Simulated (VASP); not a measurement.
# WS2 (Tungstenite): a GW gap and what it depends on, part 2 of 2

Aim: test the GW correction to the gap of WS2 (Tungstenite). The starting structure is a measured crystal structure from the Crystallography Open Database. The atoms were first relaxed with LDA in that cell, in a run that isn't shown, and the relaxed structure is the one below.

VASP 6.6.1.

Results so far: G0W0 (response cutoff 100 eV, 6×6×1 mesh) 1.51 eV; G0W0 (response cutoff 160 eV, 6×6×1 mesh) 1.56 eV.

**4. GW0 with iterated eigenvalues (response cutoff 160 eV, 6×6×1 mesh)**

Level of this step: evGW0 on LDA; plane waves and PAW (W_sv_GW, S_GW) (VASP).

It reads the orbitals and their derivatives (WAVECAR and WAVEDER) of a run with the empty bands, which follows a ground-state run; neither is shown.

INCAR reads:

```
SYSTEM = WS2
PREC = Accurate
ENCUT = 340
ISMEAR = 0
SIGMA = 0.01
LREAL = .FALSE.
GGA = CA
NBANDS = 496
LASPH = .TRUE.
ALGO = EVGW0
NELMGW = 4
ENCUTGW = 160
NOMEGA = 40
PRECFOCK = Fast
NBANDSGW = 48
LWAVE = .FALSE.
LCHARG = .FALSE.
```

POSCAR reads:

```
WS2
1.0
    3.1532000000      0.0000000000      0.0000000000
   -1.5766000000      2.7307513032      0.0000000000
    0.0000000000      0.0000000000     12.3230000000
W S
2 4
Direct
    0.6666666667      0.3333333333      0.7500000000
    0.3333333333      0.6666666667      0.2500000000
    0.6666666667      0.3333333333      0.3760628225
    0.3333333333      0.6666666667      0.8760628225
    0.6666666667      0.3333333333      0.1239371775
    0.3333333333      0.6666666667      0.6239371775
```

KPOINTS reads:

```
Automatic mesh
0
Gamma
6 6 1
0 0 0
```

The projector-augmented-wave data sets are W_sv_GW and S_GW (LDA family, release 64).

On the command line:

```console
> mpirun -np 16 vasp_std
```

Output:

```text
[banner, memory and clock lines left out]
running   16 mpi-ranks, on    1 nodes
[...]
[... a notice as in an earlier step ...]

 [... a notice as in an earlier step ...]

 LDA part: xc-table for (Slater(with rela. corr.)+CA(PZ))
 , standard interpolation
 found WAVECAR, reading the header
 POSCAR, INCAR and KPOINTS ok, starting setup
[...]
reading WAVECAR
 the WAVECAR file was read successfully
 initial charge from wavefunction
 available memory per node:     41.14 GB, setting MAXMEM to     42132

 The Fermi energy was updated, please check that it is located mid-gap
 values below the HOMO (VB) or above the LUMO (CB) will cause erroneous energies
 E-fermi :   8.1619

 calculate exact exchange contribution
 the WAVEDER file was read successfully
 [... a notice as in an earlier step ...]

energies w=
    0.000    0.000    1.341    0.000    2.675    0.000    3.992    0.000
    5.289    0.000    6.560    0.000    7.804    0.000    9.020    0.000
[...]
total number of BLAS operations       6724.65 Gflops
NQ=   3    0.3333   -0.0000    0.0000,
|.........|.........|.........|.........|.........|.........|.........|.........
[... 15 lines left out ...]
|.........|.........|.........|.........|.........|.........|.........|.........
 performed      13871000 updates of chi_q(r,r)
 total number of BLAS operations      26330.66 Gflops
 resolving degeneracies of screened two electron integrals

 calculate QP shifts <psi_nk| G(iteration)W_0 |psi_nk>: iteration 4
 entering main loop
```

Run time: 16 min. Hardware: 16 MPI ranks of Intel Xeon Platinum 8375C at 2.90GHz (Ice Lake), shared host; peak memory 6.3 GiB.

From OUTCAR (step 4):

```text
 QP shifts <psi_nk| G(iteration)W_0 |psi_nk>: iteration 2
 k-point   1 :       0.0000    0.0000    0.0000
  band No. old QP-enery  QP-energies   sigma(KS)   T+V_ion+V_H  V^pw_x(r,r')   Z            occupation Imag(sigma)
    ...
     23       5.0753       5.0286     -15.8709      20.8865     -17.2449       0.7831       2.0000       0.3247
     24       5.6342       5.5590     -14.5593      20.0970     -16.3573       0.7796       2.0000       0.3655
     25       6.2666       6.2572     -14.4985      20.7532     -15.3277       0.7882       2.0000       0.2685
     26       7.5848       7.5837     -15.5758      23.1592     -15.8912       0.7836       2.0000       0.1830
     27      10.5884      10.6600     -14.4232      25.1027     -10.3007       0.7865       0.0000      -0.3796
     28      10.5884      10.6600     -14.4232      25.1027     -10.3007       0.7865       0.0000      -0.3796
     29      10.5884      10.6754     -14.3232      25.0222     -10.2007       0.7865       0.0000      -0.3796
     30      10.5884      10.6754     -14.3232      25.0222     -10.2007       0.7865       0.0000      -0.3796
    ...

 QP shifts <psi_nk| G(iteration)W_0 |psi_nk>: iteration 3
 k-point   1 :       0.0000    0.0000    0.0000
  band No. old QP-enery  QP-energies   sigma(KS)   T+V_ion+V_H  V^pw_x(r,r')   Z            occupation Imag(sigma)
    ...
     23       5.0286       5.0202     -15.8686      20.8865     -17.2449       0.7835       2.0000       0.3247
     24       5.5590       5.5476     -14.5526      20.0970     -16.3573       0.7801       2.0000       0.3667
     25       6.2572       6.2559     -14.4976      20.7532     -15.3277       0.7885       2.0000       0.2688
     26       7.5837       7.5832     -15.5762      23.1592     -15.8912       0.7842       2.0000       0.1833
     27      10.6600      10.6766     -14.4217      25.1027     -10.3007       0.7875       0.0000      -0.3788
     28      10.6600      10.6766     -14.4217      25.1027     -10.3007       0.7875       0.0000      -0.3788
     29      10.6754      10.6778     -14.3439      25.0222     -10.2007       0.7871       0.0000      -0.3813
     30      10.6754      10.6778     -14.3439      25.0222     -10.2007       0.7871       0.0000      -0.3813
    ...

 QP shifts <psi_nk| G(iteration)W_0 |psi_nk>: iteration 4
 k-point   1 :       0.0000    0.0000    0.0000
  band No. old QP-enery  QP-energies   sigma(KS)   T+V_ion+V_H  V^pw_x(r,r')   Z            occupation Imag(sigma)
    ...
     23       5.0202       5.0185     -15.8685      20.8865     -17.2449       0.7835       2.0000       0.3247
     24       5.5476       5.5456     -14.5519      20.0970     -16.3573       0.7803       2.0000       0.3668
     25       6.2559       6.2554     -14.4979      20.7532     -15.3277       0.7886       2.0000       0.2687
     26       7.5832       7.5827     -15.5767      23.1592     -15.8912       0.7842       2.0000       0.1833
     27      10.6772      10.6704     -14.4341      25.1027     -10.3007       0.7874       0.0000      -0.3801
     28      10.6772      10.6704     -14.4341      25.1027     -10.3007       0.7874       0.0000      -0.3801
     29      10.6772      10.6858     -14.3341      25.0222     -10.2007       0.7874       0.0000      -0.3801
     30      10.6772      10.6858     -14.3341      25.0222     -10.2007       0.7874       0.0000      -0.3801
    ...

[... 3 parts as in an earlier step ...]

[... 1 further part left out ...]
[key lines of the parts left out:]
E-fermi :   8.1619
```

GW0 with iterated eigenvalues (response cutoff 160 eV, 6×6×1 mesh): the quasiparticle gap on this mesh is 1.631 eV, +0.721 eV from the LDA gap on the same points, with 496 bands.

**5. G0W0 (response cutoff 100 eV, 6×6×2 mesh)**

It reads the orbitals and their derivatives (WAVECAR and WAVEDER) of a run with the empty bands, which follows a ground-state run; neither is shown.

INCAR, as its differences from that of step 4:

```diff
@@ -7,7 +7,7 @@
 GGA = CA
-NBANDS = 496
+NBANDS = 256
 LASPH = .TRUE.
 ALGO = EVGW0
-NELMGW = 4
-ENCUTGW = 160
+NELMGW = 1
+ENCUTGW = 100
 NOMEGA = 40
```

POSCAR is that of step 4.

KPOINTS reads:

```
Automatic mesh
0
Gamma
6 6 2
0 0 0
```

On the command line:

```console
> mpirun -np 16 vasp_std
```

Output:

```text
[banner, memory and clock lines left out]
running   16 mpi-ranks, on    1 nodes
[...]
[... a notice as in an earlier step ...]

 [... a notice as in an earlier step ...]

 LDA part: xc-table for (Slater(with rela. corr.)+CA(PZ))
 , standard interpolation
 found WAVECAR, reading the header
 POSCAR, INCAR and KPOINTS ok, starting setup
[...]
reading WAVECAR
 the WAVECAR file was read successfully
 initial charge from wavefunction
 available memory per node:     38.99 GB, setting MAXMEM to     39926

 The Fermi energy was updated, please check that it is located mid-gap
 values below the HOMO (VB) or above the LUMO (CB) will cause erroneous energies
 E-fermi :   8.1600

 calculate exact exchange contribution
 the WAVEDER file was read successfully
 [... a notice as in an earlier step ...]

energies w=
    0.000    0.000    1.311    0.000    2.615    0.000    3.904    0.000
    5.173    0.000    6.418    0.000    7.637    0.000    8.829    0.000
[...]
total number of BLAS operations       8391.94 Gflops
NQ=  10    0.3333   -0.0000    0.5000,
|.........|.........|.........|.........|.........|.........|.........|.........
[... 3 lines left out ...]
|.........|.........|.........|.........|.........|.........|.........|.........
 performed      21557000 updates of chi_q(r,r)
 total number of BLAS operations      10216.82 Gflops
NQ=  12    0.1667    0.1667    0.5000,
|.........|.........|.........|.........|.........|.........|.........|.........
 performed      23892000 updates of chi_q(r,r)
 total number of BLAS operations      11257.53 Gflops
NQ=  13    0.3333    0.1667    0.5000,
|.........|.........|.........|.........|.........|.........|.........|.........
 performed      26522000 updates of chi_q(r,r)
 total number of BLAS operations      12469.70 Gflops
NQ=  14    0.3333    0.3333    0.5000,
|.........|.........|.........|.........|.........|.........|.........|.........
 performed      27972000 updates of chi_q(r,r)
 total number of BLAS operations      13172.15 Gflops
 resolving degeneracies of screened two electron integrals

 calculate QP shifts <psi_nk| G(iteration)W_0 |psi_nk>: iteration 1
 entering main loop
```

Wall time 6.9 min (16 MPI ranks); peak memory 4.4 GiB; 1.8 h of CPU time.

From OUTCAR (step 5):

```text
 QP shifts <psi_nk| G(iteration)W_0 |psi_nk>: iteration 1
 for sc-GW calculations column KS-energies equals QP-energies in previous step
 and V_xc(KS)=  KS-energies - (<T + V_ion + V_H > + <T+V_H+V_ion>^1  + <V_x>^1)
 k-point   1 :       0.0000    0.0000    0.0000
  band No.  KS-energies  QP-energies   sigma(KS)   V_xc(KS)     V^pw_x(r,r')   Z            occupation Imag(sigma)
    ...
     23       5.3775       5.3280     -15.5681     -15.5047     -17.2211       0.7806       2.0000       0.3188
     24       6.1987       5.8884     -14.2902     -13.8923     -16.2654       0.7799       2.0000       0.3374
     25       6.4320       6.4587     -14.2885     -14.3225     -15.3108       0.7851       2.0000       0.2577
     26       7.7046       7.8218     -15.3026     -15.4527     -15.9021       0.7805       2.0000       0.1703
     27       9.9459      10.8379     -14.0186     -15.1538     -10.2895       0.7857       0.0000      -0.3703
     28       9.9459      10.8379     -14.0186     -15.1538     -10.2895       0.7857       0.0000      -0.3703
     29       9.9531      10.8372     -13.9412     -15.0661     -10.1967       0.7859       0.0000      -0.3715
     30       9.9531      10.8372     -13.9412     -15.0661     -10.1967       0.7859       0.0000      -0.3715
    ...

[... 1 part as in an earlier step ...]

[... 2 further parts left out ...]
[key lines of the parts left out:]
E-fermi :   8.1600
```

G0W0 (response cutoff 100 eV, 6×6×2 mesh): the quasiparticle gap on this mesh is 1.520 eV, +0.609 eV from the LDA gap on the same points, with 256 bands.

**6. G0W0 (response cutoff 100 eV, 6×6×1 mesh, 6 empty bands)**

It reads the orbitals and their derivatives (WAVECAR and WAVEDER) of a run with the empty bands, which follows a ground-state run; neither is shown.

INCAR, as its differences from that of step 5:

```diff
@@ -7,3 +7,3 @@
 GGA = CA
-NBANDS = 256
+NBANDS = 32
 LASPH = .TRUE.
@@ -14,3 +14,3 @@
 PRECFOCK = Fast
-NBANDSGW = 48
+NBANDSGW = 32
 LWAVE = .FALSE.
```

POSCAR is that of step 5.

KPOINTS reads:

```
Automatic mesh
0
Gamma
6 6 1
0 0 0
```

On the command line:

```console
> mpirun -np 16 vasp_std
```

Output:

```text
[banner, memory and clock lines left out]
running   16 mpi-ranks, on    1 nodes
[...]
[... a notice as in an earlier step ...]

 [... a notice as in an earlier step ...]

 LDA part: xc-table for (Slater(with rela. corr.)+CA(PZ))
 , standard interpolation
 found WAVECAR, reading the header
 POSCAR, INCAR and KPOINTS ok, starting setup
[...]
reading WAVECAR
 the WAVECAR file was read successfully
 initial charge from wavefunction
 available memory per node:     40.70 GB, setting MAXMEM to     41676

 The Fermi energy was updated, please check that it is located mid-gap
 values below the HOMO (VB) or above the LUMO (CB) will cause erroneous energies
 E-fermi :   8.1619

 calculate exact exchange contribution
 the WAVEDER file was read successfully
 [... a notice as in an earlier step ...]

energies w=
    0.000    0.000    1.341    0.000    2.675    0.000    3.993    0.000
    5.289    0.000    6.561    0.000    7.804    0.000    9.020    0.000
[...]
total number of BLAS operations         52.30 Gflops
NQ=   3    0.3333   -0.0000    0.0000,
|.........|.........|.........|.........|.........|.........|.........|.........
 performed        169000 updates of chi_q(r,r)
 total number of BLAS operations         86.35 Gflops
NQ=   4    0.5000   -0.0000    0.0000,
|.........|.........|.........|.........|.........|.........|.........|.........
 performed        215000 updates of chi_q(r,r)
 total number of BLAS operations        107.21 Gflops
NQ=   5    0.1667    0.1667    0.0000,
|.........|.........|.........|.........|.........|.........|.........|.........
 performed        287000 updates of chi_q(r,r)
 total number of BLAS operations        140.98 Gflops
NQ=   6    0.3333    0.1667    0.0000,
|.........|.........|.........|.........|.........|.........|.........|.........
 performed        371000 updates of chi_q(r,r)
 total number of BLAS operations        178.20 Gflops
NQ=   7    0.3333    0.3333    0.0000,
|.........|.........|.........|.........|.........|.........|.........|.........
 performed        406000 updates of chi_q(r,r)
 total number of BLAS operations        194.70 Gflops
 resolving degeneracies of screened two electron integrals

 calculate QP shifts <psi_nk| G(iteration)W_0 |psi_nk>: iteration 1
 entering main loop
```

Run time: 31 s. Hardware: 16 MPI ranks; peak memory 3.1 GiB.

OUTCAR, selected parts (step 6):

```text
 QP shifts <psi_nk| G(iteration)W_0 |psi_nk>: iteration 1
 for sc-GW calculations column KS-energies equals QP-energies in previous step
 and V_xc(KS)=  KS-energies - (<T + V_ion + V_H > + <T+V_H+V_ion>^1  + <V_x>^1)
 k-point   1 :       0.0000    0.0000    0.0000
  band No.  KS-energies  QP-energies   sigma(KS)   V_xc(KS)     V^pw_x(r,r')   Z            occupation Imag(sigma)
    ...
     23       5.3808       6.3153     -14.3244     -15.5058     -17.2449       0.7911       2.0000       0.5356
     24       6.2037       6.6042     -13.3914     -13.8933     -16.3573       0.7979       2.0000       0.5422
     25       6.4332       7.4103     -13.0663     -14.3200     -15.3277       0.7794       2.0000       0.4403
     26       7.7070       8.8456     -13.9901     -15.4523     -15.8912       0.7787       2.0000       0.3117
     27       9.9493      13.0789     -11.3858     -15.1534     -10.3007       0.8307       0.0000      -0.2686
     28       9.9493      13.0789     -11.3858     -15.1534     -10.3007       0.8307       0.0000      -0.2686
     29       9.9565      13.0864     -11.3016     -15.0657     -10.2007       0.8315       0.0000      -0.2725
     30       9.9565      13.0864     -11.3016     -15.0657     -10.2007       0.8315       0.0000      -0.2725
    ...

[... 1 part as in an earlier step ...]

[... 2 further parts left out ...]
[key lines of the parts left out:]
E-fermi :   8.1619
```

G0W0 (response cutoff 100 eV, 6×6×1 mesh, 6 empty bands): the quasiparticle gap on this mesh is 1.948 eV, +1.038 eV from the LDA gap on the same points, with 32 bands.

**7. The runs compared**

```csv
run,LDA gap on the mesh (eV),GW gap (eV),correction (eV),bands
"G0W0 (response cutoff 100 eV, 6×6×1 mesh)",0.91,1.51,0.6,256
"G0W0 (response cutoff 160 eV, 6×6×1 mesh)",0.91,1.556,0.647,496
"GW0 with iterated eigenvalues (response cutoff 160 eV, 6×6×1 mesh)",0.91,1.631,0.721,496
"G0W0 (response cutoff 100 eV, 6×6×2 mesh)",0.911,1.52,0.609,256
"G0W0 (response cutoff 100 eV, 6×6×1 mesh, 6 empty bands)",0.91,1.948,1.038,32
```

**8. Outcome**

```
gap, G0W0 (response cutoff 100 eV, 6×6×1 mesh)                          : 1.510 eV
gap, G0W0 (response cutoff 160 eV, 6×6×1 mesh)                          : 1.556 eV
gap, GW0 with iterated eigenvalues (response cutoff 160 eV, 6×6×1 mesh) : 1.631 eV
gap, G0W0 (response cutoff 100 eV, 6×6×2 mesh)                          : 1.520 eV
gap, G0W0 (response cutoff 100 eV, 6×6×1 mesh, 6 empty bands)           : 1.948 eV
```

In words: The correction to the LDA gap of WS2 (Tungstenite) is +0.600 eV at a response cutoff of 100 eV, +0.647 eV at a response cutoff of 160 eV. The number of bands rises with the cutoff. On a 6×6×2 mesh in place of 6×6×1 the correction is +0.609 eV against +0.600 eV. Iterating the eigenvalues in G raises the gap by +0.075 eV. With 6 empty bands alone, a slip made on purpose, the correction is +1.038 eV against +0.600 eV. Errors of the two band edges can cancel in a gap, so a value close to the better runs would prove nothing. VASP warns in its log that the frequency grid doesn't suit these quasiparticle energies and asks for more k-points, so these gaps are no firm results. Spin-orbit coupling is left out, which with elements this heavy can change the gap by tenths of an eV or more. From a response cutoff of 100 to 160 eV the correction still moves by +0.046 eV, so cutoff and bands aren't shown to be converged. The LDA gap along the bands, from another run on this structure, is 0.950 eV. On the 6×6×1 mesh it is 0.910 eV, lower, since the two runs differ in mesh, cutoff and data sets. On the 6×6×2 mesh it is 0.911 eV, lower, since the two runs differ in mesh, cutoff and data sets. Further runs on this material are not shown.

**Going back to the frequency grid**

One thing was left open. The log of the run of step 4 says:

```text
 -----------------------------------------------------------------------------
|                                                                             |
|           W    W    AA    RRRRR   N    N  II  N    N   GGGG   !!!           |
|           W    W   A  A   R    R  NN   N  II  NN   N  G    G  !!!           |
|           W    W  A    A  R    R  N N  N  II  N N  N  G       !!!           |
|           W WW W  AAAAAA  RRRRR   N  N N  II  N  N N  G  GGG   !            |
|           WW  WW  A    A  R   R   N   NN  II  N   NN  G    G                |
|           W    W  A    A  R    R  N    N  II  N    N   GGGG   !!!           |
|                                                                             |
|     Automatic setting of frequency mesh for GW failed. Frequency mesh       |
|     properly not suitable for determining QP energies. Consider             |
|     increasing number of kpoints.                                           |
|                                                                             |
 -----------------------------------------------------------------------------
```

With NOMEGA = 40 and the range left to VASP, the grid reaches 419 eV, and near 10 eV its points lie 1.19 eV apart. Its first step, 1.34 eV, is too large beside a starting gap of 0.91 eV. The warning suggests more k points, but the grid itself can be refined on the same mesh. A coarse grid also brings a wide broadening, because the default CSHIFT goes as OMEGAMAX/NOMEGA, and that shifts the quasiparticle levels.

The cure is more frequencies, with the end of the grid's dense part (OMEGAMAX) set by hand. CSHIFT is fixed as well, or the broadening would change with every grid. After a fresh ground state and empty bands, the GW step runs with these changes:

```diff
-NOMEGA = 40
+NOMEGA = 384
+MAXMEM = 1400
+OMEGAMAX = 30
+CSHIFT = 0.2
```

MAXMEM only caps each rank's memory. Started by `mpirun -np 31 vasp_std`, it gives these band edges in OUTCAR:

```text
 k-point   1 :       0.0000    0.0000    0.0000
  band No. old QP-enery  QP-energies   sigma(KS)   T+V_ion+V_H  V^pw_x(r,r')   Z            occupation Imag(sigma)
    ...
     26       7.6429       7.6432     -15.5159      23.1592     -15.8912       0.7611       2.0000       0.0112
    ...
 k-point   5 :       0.1667    0.1667    0.0000
  band No. old QP-enery  QP-energies   sigma(KS)   T+V_ion+V_H  V^pw_x(r,r')   Z            occupation Imag(sigma)
    ...
     27       9.0502       9.0512     -13.6553      22.7068      -9.8098       0.7687       0.0000      -0.0448
```

One finer run alone wouldn't show convergence, so it is part of a series:

| run | NOMEGA | OMEGAMAX (eV) | CSHIFT (eV) | spacing near 10 eV (eV) | grid warning | gap (eV) | wall time |
| --- | --- | --- | --- | --- | --- | --- | --- |
| first run | 40 | default | default | 1.19 | yes | 1.631 | 16 min |
| the same again | 40 | default | default | 1.19 | yes | 1.632 | 7 min |
| test | 192 | 30 | 0.4 | 0.31 | no | 1.424 | 11 min |
| test | 192 | 30 | 0.2 | 0.31 | no | 1.417 | 12 min |
| rerun | 384 | 30 | 0.2 | 0.15 | no | 1.408 | 19 min |

Doubling the grid from 192 to 384 points moves the gap by 9 meV, and the warning is gone. Halving the broadening from 0.4 to 0.2 eV moves it by 7 meV. That leaves about 0.02 eV of doubt from the frequency integration. The first run was on 16 MPI ranks of Intel Xeon Platinum 8375C at 2.90GHz (Ice Lake), shared host. The new runs used another build of VASP 6.6.1, on 31 MPI ranks of AMD EPYC (Zen 5) in a virtual machine, shared host.

Each of these GW runs was repeated in this way:

| run | first gap (eV) | rerun (eV) | change (eV) | direct gap (eV) | NOMEGA | last doubling (eV) | wall time, on various hosts |
| --- | --- | --- | --- | --- | --- | --- | --- |
| G0W0 on LDA, 32 bands, ENCUTGW 100 eV, 6×6×1 mesh (step 6) | 1.948 | 1.639 | -0.309 | 2.835 → 2.535 | 40 → 768 | +0.001 | 31 s (16 ranks) → 1.9 min (8 ranks) |
| G0W0 on LDA, 256 bands, ENCUTGW 100 eV, 6×6×1 mesh | 1.510 | 1.300 | -0.210 | 2.461 → 2.255 | 40 → 384 | 0.000 | 1.8 min (16 ranks) → 4.1 min (8 ranks) |
| G0W0 on LDA, 496 bands, ENCUTGW 160 eV, 6×6×1 mesh | 1.556 | 1.349 | -0.208 | 2.465 → 2.262 | 40 → 384 | -0.004 | 4.2 min (16 ranks) → 4.6 min (16 ranks) |
| evGW0 on LDA, 496 bands, ENCUTGW 160 eV, 6×6×1 mesh (step 4) | 1.631 | 1.408 | -0.223 | 2.539 → 2.325 | 40 → 384 | -0.009 | 16 min (16 ranks) → 19 min (31 ranks) |
| G0W0 on LDA, 256 bands, ENCUTGW 100 eV, 6×6×2 mesh (step 5) | 1.520 | 1.307 | -0.213 | 2.483 → 2.269 | 40 → 384 | 0.000 | 6.9 min (16 ranks) → 6.7 min (16 ranks) |

The coarse grids put every gap too high, by 0.21 to 0.31 eV. The reruns' values replace them. The error isn't the same in every run: differences between these gaps change by up to 0.10 eV, so comparisons between the runs should be read from the reruns too. Anything else that rests on VASP's first quasiparticle levels still carries the first grid's error. The reruns keep the bands, response cutoff and k mesh of the first, so they say nothing about convergence in those.

[Lines on the potential files, build, host, timing and source positions are cut from VASP's logs without a mark.]

[Logs are printed without paths, hosts, clocks, repeated set-up lines and the standing remarks that a program may print on its own settings, such as how far it seeks lower states.]

[Hosts, paths, dates, database ids (printed as entryN), source tags and the programs' standing remarks are cut or masked in the printed files.]
